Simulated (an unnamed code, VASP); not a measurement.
## Cross-check of SiSn16O31 (Si_O) between VASP and the unnamed code

Wanted: the spread between two codes on one cell, functional and k mesh. Of the first pair: The structure shown is the start of the unnamed-code relaxation below; VASP solves that cell, so the two are compared at the walk's first step.

Method: plane waves, with VASP 6.6.1 beside it; r2SCAN, in the unnamed code.

### Step 1. The structure

The cell holds 48 atoms: 16 Sn, 31 O and 1 Si. Cell: a = 11.473 Å, b = 11.470 Å, c = 6.731 Å, α = 54.1°, β = 54.1°, γ = 71.9°. It derives from SnO2 (SnO2 (Pnnm)). Nearest the centre at fractional (0.528, 0.222, 0.765): Si48 at 0.08 Å, Sn2 at 2.05 Å, Sn12 at 2.05 Å, Sn11 at 2.07 Å, O35 at 2.60 Å, O40 at 2.82 Å, O34 at 2.84 Å, O23 at 2.86 Å.

As a file:

```cif
data_structure
_symmetry_space_group_name_H-M 'P 1'
_symmetry_Int_Tables_number 1
_cell_length_a 11.4729
_cell_length_b 11.4703
_cell_length_c 6.7313
_cell_angle_alpha 54.080
_cell_angle_beta 54.062
_cell_angle_gamma 71.858
_cell_volume 580.09
loop_
_atom_site_label
_atom_site_type_symbol
_atom_site_fract_x
_atom_site_fract_y
_atom_site_fract_z
_atom_site_occupancy
Sn1 Sn 0.12625 0.12223 0.25277 1
Sn2 Sn 0.37655 0.37409 0.75303 1
Sn3 Sn 0.00116 0.99799 0.99783 1
Sn4 Sn 0.24899 0.24753 0.50608 1
Sn5 Sn 0.12744 0.62468 0.25073 1
Sn6 Sn 0.37609 0.87750 0.74890 1
Sn7 Sn 0.99917 0.50180 0.00251 1
Sn8 Sn 0.25200 0.74757 0.50073 1
Sn9 Sn 0.62656 0.12497 0.25237 1
Sn10 Sn 0.87354 0.37509 0.75534 1
Sn11 Sn 0.50239 0.99916 0.99576 1
Sn12 Sn 0.74870 0.24814 0.50640 1
Sn13 Sn 0.62236 0.62393 0.25149 1
Sn14 Sn 0.87205 0.87553 0.75401 1
Sn15 Sn 0.50173 0.50052 0.99403 1
Sn16 Sn 0.74873 0.74701 0.50494 1
O17 O 0.00209 0.49996 0.30733 1
O18 O 0.25285 0.24899 0.80230 1
O19 O 0.21960 0.02981 0.74945 1
O20 O 0.46902 0.27731 0.25492 1
O21 O 0.02769 0.22075 0.75580 1
O22 O 0.27563 0.46984 0.25357 1
O23 O 0.25254 0.25102 0.19290 1
O24 O 0.50253 0.99928 0.69458 1
O25 O 0.00010 0.99979 0.31047 1
O26 O 0.25073 0.74964 0.80119 1
O27 O 0.22456 0.52997 0.74634 1
O28 O 0.47412 0.77953 0.24344 1
O29 O 0.02836 0.72441 0.74437 1
O30 O 0.27922 0.96953 0.25345 1
O31 O 0.24876 0.75154 0.19739 1
O32 O 0.50017 0.50326 0.69144 1
O33 O 0.49982 0.50056 0.30988 1
O34 O 0.74864 0.24714 0.81154 1
O35 O 0.72166 0.02836 0.75420 1
O36 O 0.97282 0.27572 0.25428 1
O37 O 0.77934 0.47242 0.24439 1
O38 O 0.74752 0.24924 0.20015 1
O39 O 0.00159 0.00081 0.69540 1
O40 O 0.50040 0.00298 0.30111 1
O41 O 0.75204 0.74884 0.80817 1
O42 O 0.72230 0.52486 0.75150 1
O43 O 0.97163 0.78039 0.25066 1
O44 O 0.52479 0.72120 0.75407 1
O45 O 0.77888 0.96965 0.24902 1
O46 O 0.74708 0.75104 0.19451 1
O47 O 0.00045 0.50308 0.68899 1
Si48 Si 0.52865 0.22397 0.75103 1
```

### Step 2. The unnamed code: relaxation, r2SCAN

The unnamed code runs on its default PAW (the set named soft_2) files.

The two programs are compared at the cell with which this relaxation starts, whose forces are those of its first step.

File input.yaml:

```yaml
crystal:
  lattice:
    - [0.0, 4.76057155, 3.20062009]
    - [4.75896834, 0.0, 3.20062009]
    - [4.75896834, 4.76057155, 0.0]
  atoms:
    - { symbol: Sn, position: [0.25, 0.25, 0.25] }
    - { symbol: Sn, position: [0.75, 0.75, 0.75] }
    - { symbol: Sn, position: [0.0, 0.0, 0.0] }
    - { symbol: Sn, position: [0.5, 0.5, 0.5] }
    - { symbol: O, position: [0.00015972, 0.99984028, 0.30590462] }
    - { symbol: O, position: [0.50015972, 0.49984028, 0.80590462] }
    - { symbol: O, position: [0.44409538, 0.05590462, 0.74984028] }
    - { symbol: O, position: [0.94409538, 0.55590462, 0.24984028] }
    - { symbol: O, position: [0.05590462, 0.44409538, 0.75015972] }
    - { symbol: O, position: [0.55590462, 0.94409538, 0.25015972] }
    - { symbol: O, position: [0.49984028, 0.50015972, 0.19409538] }
    - { symbol: O, position: [0.99984028, 0.00015972, 0.69409538] }
  supercell: [2, 2, 1]
  defects: [{ substitution: { at: 32, symbol: Si } }]
basis:
  ecutwfc: 500
  xc_grid: 2
hamiltonian:
  xc: r2scan
kpoints:
  mp_grid: { grid: [1, 1, 1], shift: [0.25, 0.25, 0.25] }
magnetization:
  spin_polarized: true
  initial_magnetization: 2
  spin_locking: { lock_magnetization: hard }
scf:
  occupations: { method: fixed }
  max_iter: 100
output:
  forces: true
  charged_corrections:
    epsilon: [4.54, 4.54, 4.85]
    static_epsilon: [13.38, 13.38, 10.24]
relax:
  f_tol: 0.01
  max_steps: 80
  random_displacement: { amplitude: 0.03, seed: 6502 }
checkpoint:
  write: "../q0_M2.relax.run"
  compress: false
  write_wavefunctions: true
  write_every: 100000
```

On the command line:

```sh
> dft run input.yaml --threads 4 --pin off --max-ram 6594MiB --backend cpu --events-out ev --progress --plain --runs-dir out
```

Numbers of over 12 decimals in the logs are rounded to 6 here.

The program printed:

```text
Warning: This run holds its total moment fixed (magnetization.spin_locking.lock_magnetization: hard) and mixes its density by anderson or broyden (scf.mixing.algorithm, typed or taken by auto). Slabs with a fixed moment have converged under broyden above another state at the same moment, at the default mixing steps and at smaller ones, and under scf.lower_state_search: standard, light or off a state that such a mixer [...]
Engine: dft, aarch64-unknown-linux-gnu
Pseudopotentials: kind: paw
Pseudopotential: Sn, paw, valence charge 14, recommended cutoff 500 eV (meta_gga), Sn.paw
Pseudopotential: O, paw, valence charge 6, recommended cutoff 500 eV (meta_gga), O.paw
Pseudopotential: Si, paw, valence charge 4, recommended cutoff 500 eV (meta_gga), Si.paw
Functional definition: r2SCAN
  parameter k0 = 0.174
  parameter k1 = 0.065
  parameter a1 = 4.9479
  exchange = r2scan_x(k0 = k0, k1 = k1, a1 = a1)
  correlation = r2scan_c
Crystal: 48 atoms, lattice volume = 580.091 Å³
Basis set: ecut = 500 eV, 14731 PW (Γ), exchange–correlation on 180×180×100 points (8 copies of the dense FFT grid, shifted against one another)
Bands: 256, of which v1, the nominal top of the filled ones, is band 207 counted from 1 (206 counted from 0)
Symmetry: 1 space group operations
k-points: 1
Non-local potential: Sn, projectors of the file, l = 0: 2, l = 1: 2, l = 2: 2, l = 3: 2
Non-local potential: O, projectors of the file, l = 0: 2, l = 1: 2, l = 2: 1
Non-local potential: Si, projectors of the file, l = 0: 2, l = 1: 2, l = 2: 2
PAW form: soft (Blöchl's): semilocal exchange-correlation on the pseudo side does not see the compensation charge
PAW frozen core: Sn, regenerated for the run's functional (the file was generated under x = pbe(κ = 0.804, μ = 0.219515), c = pbe(β = 0.066725))
PAW frozen core: O, regenerated for the run's functional (the file was generated under x = pbe(κ = 0.804, μ = 0.219515), c = pbe(β = 0.066725))
PAW frozen core: Si, regenerated for the run's functional (the file was generated under x = pbe(κ = 0.804, μ = 0.219515), c = pbe(β = 0.066725))
PAW one-centre angular grid: Sn, 590 points (default); XC on 249 of its mesh's 2787 points in the sphere
PAW one-centre angular grid: O, 302 points (default); XC on 160 Gauss nodes
PAW one-centre angular grid: Si, 302 points (default); XC on 160 Gauss nodes
Initial density: superposition of atomic densities (chi_scale 0.1, normalization cell, long waves kept (reshape's long-wave potential 0.54 eV rms))
Starting moments: Σ|m| = 2 μB on 48 of 48 sites
Initial wavefunctions: pseudopotential atomic-orbital guess
Functional: x = r2scan, c = r2scan; τ floored in thin density (d = 2e-4 eV/Å³)
SCF iter   1: F=—  HF=-114883.888568 eV  |F-HF|=—  |Δ(HF+E_count)|=         —  Δρ=4.53e-2 (↑4.53e-2 ↓4.52e-2)  dr2=5.21e1  dr2_τ=1.05e0  dr2_m=1.90e-1  M=2.000 μB ∫|m|=2.095 μB  β_m=1.20  ethr=3.10e-3  ⟨swp⟩=7.0  Hψ=1764  notcnv=0  defer=90
preconditioner: auto → Resta (q_TF=auto, 2.579 Å⁻¹)  ε∞=3.3  [insulator: Δε(μ)=0.358 eV  Ē_g=20.728 eV  n_scr=168 (ndim 8)  ℏωp=31.4 eV  f_vac=0.000  ε∞_Penn≈3.3]
spin=Collinear: Resta preconditioning applied to the charge; magnetization (m = ρ↑ − ρ↓) channel mixes plain (no charge-response kernel on spin).
SCF iter   2: F=—  HF=-114878.134023 eV  |F-HF|=—  |Δ(HF+E_count)|=    5.75e0  Δρ=3.19e-2 (↑3.05e-2 ↓3.19e-2)  dr2=1.77e1  dr2_τ=1.05e-1  dr2_m=1.97e-1  M=2.000 μB ∫|m|=2.312 μB  β_m=1.20  ethr=3.10e-3  ⟨swp⟩=3.0  Hψ=995  notcnv=0  defer=93  κ⁻¹=1.0e0(r=1)
SCF iter   3: F=—  HF=-114876.917929 eV  |F-HF|=—  |Δ(HF+E_count)|=    1.22e0  Δρ=1.73e-2 (↑1.73e-2 ↓1.72e-2)  dr2=3.90e0  dr2_τ=5.20e-2  dr2_m=1.00e-1  M=2.000 μB ∫|m|=2.303 μB  β_m=1.20  ethr=3.10e-3  ⟨swp⟩=3.0  Hψ=652  notcnv=0  defer=92  κ⁻¹=1.9e-1(r=2)
SCF iter   4: F=—  HF=-114876.947849 eV  |F-HF|=—  |Δ(HF+E_count)|=   2.99e-2  Δρ=8.63e-3 (↑8.63e-3 ↓8.54e-3)  dr2=7.85e-1  dr2_τ=1.70e-2  dr2_m=3.72e-3  M=2.000 μB ∫|m|=2.192 μB  β_m=1.20  ethr=9.43e-4  ⟨swp⟩=3.5  Hψ=870  notcnv=0  defer=94  κ⁻¹=2.6e-2(r=3)
SCF iter   5: F=—  HF=-114876.956821 eV  |F-HF|=—  |Δ(HF+E_count)|=   8.97e-3  Δρ=3.47e-3 (↑3.32e-3 ↓3.47e-3)  dr2=1.45e-1  dr2_τ=3.72e-3  dr2_m=1.09e-3  M=2.000 μB ∫|m|=2.150 μB  β_m=1.20  ethr=1.90e-4  ⟨swp⟩=3.0  Hψ=625  notcnv=0  defer=94  κ⁻¹=6.9e-3(r=4)
[...]
k-point 0 ↓: bands = [... 203 lower, 8.9483, 8.9704, 11.2081, 11.9073, 12.7994, 13.7783, 14.2380, 14.3418, ... 45 higher]
--- Relaxed structure (37 steps of the walk, 34 accepted, 0 SCFs on fresh bases) ---
  F+E_penalty+E_count = -114884.57834421 eV   max|allowed force component| = 9.078e-3 eV/Å
  atoms:
    - { symbol: Sn, position: [0.121307, 0.118772, 0.251962] }
    - { symbol: Sn, position: [0.384486, 0.400337, 0.706192] }
[... 22 lines left out ...]
    - { symbol: Sn, position: [0.643924, 0.121559, 0.245440] }
    - { symbol: Sn, position: [0.876384, 0.379023, 0.747231] }
    - { symbol: Sn, position: [0.506293, -0.00393888, -0.027663] }
    - { symbol: Sn, position: [0.747315, 0.250311, 0.510878] }
    - { symbol: O, position: [0.510566, 0.502670, 0.273254] }
    - { symbol: O, position: [0.761567, 0.244495, 0.809770] }
    - { symbol: O, position: [0.729033, 0.022939, 0.736584] }
    - { symbol: O, position: [0.973898, 0.276440, 0.252437] }
    - { symbol: Si, position: [0.434928, 0.192631, 1.075578] }
    - { symbol: O, position: [0.782256, 0.477806, 0.241342] }
    - { symbol: O, position: [0.744785, 0.260110, 0.193216] }
    - { symbol: O, position: [1.003360, -0.00342195, 0.693475] }
    - { symbol: Sn, position: [0.634785, 0.633198, 0.219852] }
    - { symbol: Sn, position: [0.880189, 0.873511, 0.743142] }
    - { symbol: Sn, position: [0.500540, 0.512854, -0.029560] }
    - { symbol: Sn, position: [0.755432, 0.747448, 0.489108] }
    - { symbol: O, position: [0.485958, 1.024245, 0.301758] }
    - { symbol: O, position: [0.758538, 0.750885, 0.786121] }
    - { symbol: O, position: [0.722395, 0.528574, 0.738140] }
    - { symbol: O, position: [0.976089, 0.774012, 0.243948] }
    - { symbol: O, position: [0.532975, 0.734040, 0.734003] }
    - { symbol: O, position: [0.782872, 0.967121, 0.243239] }
    - { symbol: O, position: [0.752909, 0.755009, 0.181589] }
    - { symbol: O, position: [1.006281, 0.497331, 0.689218] }
```

Elapsed: 18 min, on 4 threads of Arm Neoverse V2, shared host.

### Step 3. VASP: single point, r2SCAN, start cell, pair 1

The same cell, functional and mesh now go to VASP, with its own data sets.

Lines of VASP's logs that name or quote its potential files are left out.

File INCAR:

```
SYSTEM = SiSn16O31
PREC = Accurate
ENCUT = 580
EDIFF = 1E-06
NELM = 200
ISMEAR = 0
SIGMA = 0.01
LREAL = Auto
ALGO = Normal
METAGGA = R2SCAN
LASPH = .TRUE.
NBANDS = 240
ISPIN = 2
MAGMOM = 0.01 0.01 0.01 0.01 0.01 0.01 0.01 0.01 0.01 0.01 0.02 0.09 0.01 0.01 0.01 0.01 0.02 0.02 0.01 0.02 0.02 0.01 0.04 0.01 0.01 0.02 0.01 0.01 0.02 0.05 0.01 0.02 0.02 0.09 0.06 0.01 0.07 0.06 0.01 0.05 0.01 0.01 0.01 0.01 0.01 0.01 0.01 0.03
LORBIT = 11
LWAVE = .FALSE.
LCHARG = .FALSE.
ISIF = 2
ISYM = 0
NUPDOWN = 2
GGA_COMPAT = .FALSE.
LMIXTAU = .TRUE.
NCORE = 2
```

File POSCAR:

```
SiSn16O31
1.0
    0.0000000000      9.5211431054      6.4012401802
    9.5179366826      0.0000000000      6.4012401802
    4.7589683413      4.7605715527      0.0000000000
Sn O Si
16 31 1
Direct
    0.1262549735      0.1222298443      0.2527728690
    0.3765461285      0.3740884149      0.7530331988
    0.0011550004      0.9979850100      0.9978347297
    0.2489852928      0.2475292747      0.5060842735
    0.1274418578      0.6246806785      0.2507339342
    0.3760932546      0.8774978894      0.7489046773
    0.9991722355      0.5017995934      0.0025083678
    0.2520008816      0.7475730790      0.5007292752
    0.6265617675      0.1249721329      0.2523652326
    0.8735443120      0.3750876367      0.7553419914
    0.5023940124      0.9991587977      0.9957599026
    0.7487027318      0.2481395707      0.5064022504
    0.6223626351      0.6239252366      0.2514856199
    0.8720548474      0.8755271344      0.7540063126
    0.5017277832      0.5005205030      0.9940318040
    0.7487275752      0.7470072715      0.5049373973
    0.0020938904      0.4999644467      0.3073315366
    0.2528497419      0.2489917622      0.8022959808
    0.2195981081      0.0298141863      0.7494486634
    0.4690188355      0.2773062305      0.2549205562
    0.0276854486      0.2207468794      0.7557978790
    0.2756306166      0.4698352409      0.2535719591
    0.2525360861      0.2510236787      0.1929030526
    0.5025292330      0.9992757156      0.6945840896
    0.0000990568      0.9997903115      0.3104681548
    0.2507341778      0.7496402527      0.8011867839
    0.2245596467      0.5299711729      0.7463367431
    0.4741203540      0.7795315593      0.2434388911
    0.0283587124      0.7244072929      0.7443729395
    0.2792155446      0.9695291947      0.2534476858
    0.2487623682      0.7515400450      0.1973890914
    0.5001685206      0.5032634425      0.6914365013
    0.4998168650      0.5005577218      0.3098806700
    0.7486438941      0.2471440815      0.8115387631
    0.7216641402      0.0283598965      0.7542023908
    0.9728219126      0.2757223967      0.2542819366
    0.7793423965      0.4724226950      0.2443924015
    0.7475155460      0.2492363053      0.2001521252
    0.0015942949      0.0008108358      0.6953970437
    0.5004001831      0.0029822443      0.3011092746
    0.7520430784      0.7488360840      0.8081672940
    0.7222961894      0.5248610451      0.7514983394
    0.9716254967      0.7803882825      0.2506605746
    0.5247926677      0.7212049477      0.7540726719
    0.7788847130      0.9696472409      0.2490178273
    0.7470756883      0.7510433840      0.1945069938
    0.0004479740      0.5030816123      0.6889928306
    0.5286469492      0.2239722096      0.7510261540
```

File KPOINTS:

```
Points of the shifted mesh
1
Reciprocal
 0.2500000000  0.2500000000  0.2500000000 1
```

Potentials, in the order of the species: Sn_d, O and Si (PBE family, release 64).

On the command line:

```sh
> mpirun -np 8 vasp_std
```

The program printed:

```text
[banner, memory and clock lines left out]
running    8 mpi-ranks, on    1 nodes
[...]
|                                                                             |
|               ----> ADVICE to this user running VASP <----                  |
|                                                                             |
|     You enforced a specific xc type in the INCAR file but a different       |
|     [... a line on the potential file left out ...]
|     I HOPE YOU KNOW WHAT YOU ARE DOING!                                     |
|                                                                             |

 LDA part: xc-table for (None), standard interpolation
 POSCAR, INCAR and KPOINTS ok, starting setup
[...]
entering main loop
       N       E                     dE             d eps       ncg     rms          rms(c)
DAV:   1     0.924289732600E+04    0.92429E+04   -0.17261E+05   968   0.298E+03
DAV:   2     0.175046986473E+04   -0.74924E+04   -0.71958E+04   960   0.955E+02
DAV:   3    -0.491604344946E+03   -0.22421E+04   -0.21323E+04  1008   0.377E+02
DAV:   4    -0.794869963542E+03   -0.30327E+03   -0.29628E+03  1104   0.147E+02
[...]
DAV:  42    -0.664394020938E+03   -0.42255E-04   -0.32452E-04  1056   0.548E-02    0.233E-01
DAV:  43    -0.664394050149E+03   -0.29210E-04   -0.18841E-05  1064   0.316E-02    0.231E-01
DAV:  44    -0.664394049614E+03    0.53478E-06   -0.93678E-06  1048   0.921E-03
   1 F= -.66439405E+03 E0= -.66439405E+03  d E =-.156102E-12  mag=     2.0001
```

Parts of OUTCAR (step 3):

```text
  Total       35.4116029     34.4533187     42.8818703    -18.4207712      0.1856493      0.1180721
  in kB       97.8047936     95.1580682    118.4372389    -50.8771017      0.5127527      0.3261082
  external PRESSURE =     103.8000336 kB  Pullay stress =       0.0000000 kB

 POSITION                                       TOTAL-FORCE (eV/Angst)
 -----------------------------------------------------------------------------------
      2.36631      2.40543      1.59061        -0.021182      0.009653      0.230557
      7.14421      7.17002      4.80499         8.035214     -8.355099      0.132275
     14.24742      4.76126      6.39574         0.981184      0.289980     -0.138550
      4.76441      4.77987      3.17831         0.247005     -0.631928      0.401447
      7.13891      2.40703      4.81452         0.038015     -0.523161      0.207214
     11.91598      7.14605      8.02454        -0.247095     -0.477434     -0.592836
      4.78803      9.52520      9.60808        -0.388005      0.039931      0.232105
      9.49831      4.78309      6.39851         0.445650     -0.389651      0.292702
      2.39048      7.16699      4.81075        -0.455472     -0.147595     -0.734898
      7.16471     11.91300      7.99279        -0.720588      0.440440      0.613289
     14.24872      9.52375      9.61180        -3.418862      4.046138     -7.373697
      4.77173      9.53927      6.38103        -5.182281      5.016272      9.157405
      7.13529      7.12282      7.97779         0.026538      0.246404      0.830917
     11.92150     11.89246     11.18669        -0.341077      0.482463      0.665349
[...]
-----------------------------------------------------------------------------------
    total drift:                               -0.006106     -0.030716      0.021655

  FREE ENERGIE OF THE ION-ELECTRON SYSTEM (eV)
  ---------------------------------------------------
  free  energy   TOTEN  =      -664.3940496138 eV

  energy  without entropy=     -664.3940496138  energy(sigma->0) =     -664.39404961

 magnetization (x)
# of ion       s       p       d       tot
------------------------------------------
    1        0.000  -0.002   0.001  -0.001
    2       -0.003   0.007   0.020   0.024
    3        0.001  -0.000   0.000   0.001
    4        0.001  -0.001   0.002   0.002
    5        0.001  -0.000   0.000   0.001
    6        0.007   0.003   0.003   0.013
    7       -0.000  -0.001   0.002   0.001
    8       -0.000  -0.001   0.001   0.000
    9       -0.002  -0.003  -0.000  -0.006
   10        0.008   0.005   0.005   0.017
   11        0.002   0.022   0.031   0.055
   12        0.031   0.084   0.064   0.179
   13        0.000  -0.000   0.001   0.000
[...]
--------------------------------------------------
tot          0.122   1.204   0.132   1.458

[... 2 further parts left out ...]
```

The run ends at a pressure of 10.38 GPa, with forces up to 12 eV/Å.

### Step 4. Differences

Known differences besides the potentials themselves: VASP starts from the moments at which the unnamed code ended; VASP keeps PBE cores, the unnamed code makes them for the functional; fixed occupations in the unnamed code, narrow Gaussian smearing in VASP; the cutoff is 500 eV in the unnamed code and 580 eV in VASP (PREC = Accurate, projectors in real space). Total energies have different zeros and are not compared.

Forces on 7 of the 48 atoms, those with the largest forces and the largest differences (eV/Å; atoms numbered as in POSCAR):

| atom | unnamed code x, y, z | VASP x, y, z |
| --- | --- | --- |
| Sn2 | 8.320, -8.713, -0.367 | 8.035, -8.355, 0.132 |
| Sn11 | -2.947, 3.565, -7.774 | -3.419, 4.046, -7.374 |
| Sn12 | -4.420, 4.356, 9.478 | -5.182, 5.016, 9.157 |
| O33 | -0.773, -1.077, 0.149 | -0.970, -1.507, 0.732 |
| O35 | -1.155, 1.000, 0.014 | -1.630, 1.491, 0.312 |
| O40 | 0.724, 1.152, -0.420 | 0.707, 1.020, -0.398 |
| Si48 | 0.923, -0.680, -1.333 | 1.943, -1.674, -1.828 |

The forces differ by 258 meV/Å r.m.s., which is 15.5 % of the r.m.s. force of 1.663 eV/Å (both taken over all components). VASP's last cycles still show a density residual of 2e-02, so its state may not be settled. Moments aren't recorded for both runs of this pair, so they may hold unlike magnetic states.

### Step 5. The unnamed code: relaxation, r2SCAN

This run makes the geometry at which the two programs are then compared.

The structure compared here is the end of the unnamed-code relaxation.

This is the run of step 2 again, met here at its other cell.

### Rerun: the electronic cycle stopped too early

The electronic cycle of VASP's single point in step 3 ended like this:

```text
DAV:  42    -0.664394020938E+03   -0.42255E-04   -0.32452E-04  1056   0.548E-02    0.233E-01
DAV:  43    -0.664394050149E+03   -0.29210E-04   -0.18841E-05  1064   0.316E-02    0.231E-01
DAV:  44    -0.664394049614E+03    0.53478E-06   -0.93678E-06  1048   0.921E-03
```

It met EDIFF = 1e-06 eV while the density's residual, rms(c) in the last column, was still 0.023. EDIFF only tests the change in energy from one step to the next, and that can pause while the density is still moving.

The rerun has a tighter EDIFF. Gentler mixing helps it to converge. Changes to INCAR:

```diff
-EDIFF = 1E-06
+EDIFF = 1E-09
-NELM = 200
+NELM = 500
+AMIN = 0.01
+AMIX = 0.1
+BMIX = 1
+AMIX_MAG = 0.4
+BMIX_MAG = 1
```

Started by `mpirun -np 16 vasp_std`, it ends with:

```text
DAV:  56    -0.664387874862E+03   -0.20154E-08   -0.62718E-10   584   0.208E-04    0.828E-05
DAV:  57    -0.664387874860E+03    0.20154E-08   -0.26777E-09   720   0.445E-04    0.639E-05
DAV:  58    -0.664387874860E+03    0.72032E-09   -0.78272E-10   560   0.821E-05
   1 F= -.66438787E+03 E0= -.66438787E+03  d E =-.202835E-11  mag=     2.0000
```

The runs of the test:

| run | EDIFF (eV) | last rms(c) | energy (eV) | pressure (GPa) | moment of the cell (μB) | largest force (eV/Å) |
| --- | --- | --- | --- | --- | --- | --- |
| first run | 1e-06 | 2.3e-02 | -664.3940 | 10.38 | 2.000 | 11.657 |
| the same again | 1e-06 | 1.2e-02 | -664.3951 | 10.37 | 2.000 | 11.639 |
| test | 1e-08 | 2.9e-05 | -664.3879 | 10.41 | 2.000 | 11.567 |
| rerun | 1e-09 | 6.4e-06 | -664.3879 | 10.41 | 2.000 | 11.567 |

The first run was on 8 MPI ranks of Intel Xeon 6975P-C (Granite Rapids), shared host. The new runs used another build of VASP 6.6.1, on 16 MPI ranks of AMD EPYC (Zen 4) in a virtual machine, shared host.

Single force components change by up to 0.997 eV/Å.

The new values don't simply replace the first ones. The rerun lies 6 meV above the first run and has other atomic moments, so it may have settled in another, higher state.

The r.m.s. difference from the unnamed code's forces goes from 260 to 270 meV/Å.

[end of part 1 of 2]

[Lines on the potential files, build, host, timing and source positions are cut from VASP's logs without a mark.]

[Logs are printed without paths, hosts, clocks, repeated set-up lines and the standing remarks that a program may print on its own settings, such as how far it seeks lower states.]

[Hosts, paths, dates, database ids (printed as entryN), source tags and the programs' standing remarks are cut or masked in the printed files.]

[VASP runs that did not converge can be left out without a line of their own.]
